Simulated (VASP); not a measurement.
Mg2ZnO3, 6 atoms in the cell. It takes space group P-3m1 (No. 164, trigonal). Conventional cell: a = 3.033 Å, b = 3.033 Å, c = 7.403 Å, α = 90.00°, β = 90.00°, γ = 120.00°. Within 2.8 Å of Mg (site symmetry 3m) lie 6 O at 2.12 to 2.14 Å. Within 2.9 Å of Zn (site symmetry -3m) lie 6 O at 2.17 Å. Within 2.8 Å of O (site symmetry 3m) lie 3 Mg at 2.12 Å and 3 Zn at 2.17 Å. O (site symmetry -3m) has 6 Mg at 2.14 Å within 2.8 Å. 

- Program: VASP 6.6.1
- Task: single point
- Functional: PBEsol
- Dispersion: D4
- Potentials or basis: VASP PAW PBE potentials, release 64 (Mg_sv, Zn, O)
- Cutoff: 600 eV
- k mesh: 7 × 7 × 3
- Occupations: gaussian, width 0.01 eV
- Spin: no spin polarisation
- Hubbard terms: Zn d U = 6.0 eV
- Dipole correction: no
- Further INCAR settings: ALGO = Normal; EDIFF = 1e-06; NBANDS = 34

Potentials or basis: VASP PAW PBE potentials, release 64 (Mg_sv, Zn, O).

Command:

```console
$ cat potpaw_PBE.64/Mg_sv/POTCAR potpaw_PBE.64/Zn/POTCAR potpaw_PBE.64/O/POTCAR > POTCAR
$ mpirun -np 1 vasp_std > vasp.out
```

Hardware: 1 thread of Intel(R) Xeon(R) Platinum 8488C (Sapphire Rapids) (shared host).

Question: How long does it take, and how much memory?

Answer: Wall time 40 s on 1 thread of Intel(R) Xeon(R) Platinum 8488C (Sapphire Rapids), on a shared host, peak memory 0.2 GiB. Counts: scf iterations 15, k points 20.

Follow-up:

There is a fault in the input of the VASP run above. ENCUT = 600 eV leaves little margin over the default cutoff (ENMAX) of the Mg_sv potential. An incomplete basis shows most in the stress, where it acts as a false pressure (Pulay stress), and so also in a relaxed cell. The usual choice for stresses is about 1.3 times the largest ENMAX.

So the calculation was run again with this line in the INCAR, all else as before:

```
ENCUT = 650
```

|  | first run | second run |
| --- | --- | --- |
| pressure (GPa) | -11.47 | -11.72 |

With the change the pressure falls by 0.25 GPa. As far as this setting goes, the second run's values are the better ones. The other settings and the input cell are as before, and weren't tested.

Both runs used VASP 6.6.1, the later one in a build with local bug fixes that don't change this comparison. The second took 43 s on one core of an Intel Xeon Platinum 8259CL, on a shared host.
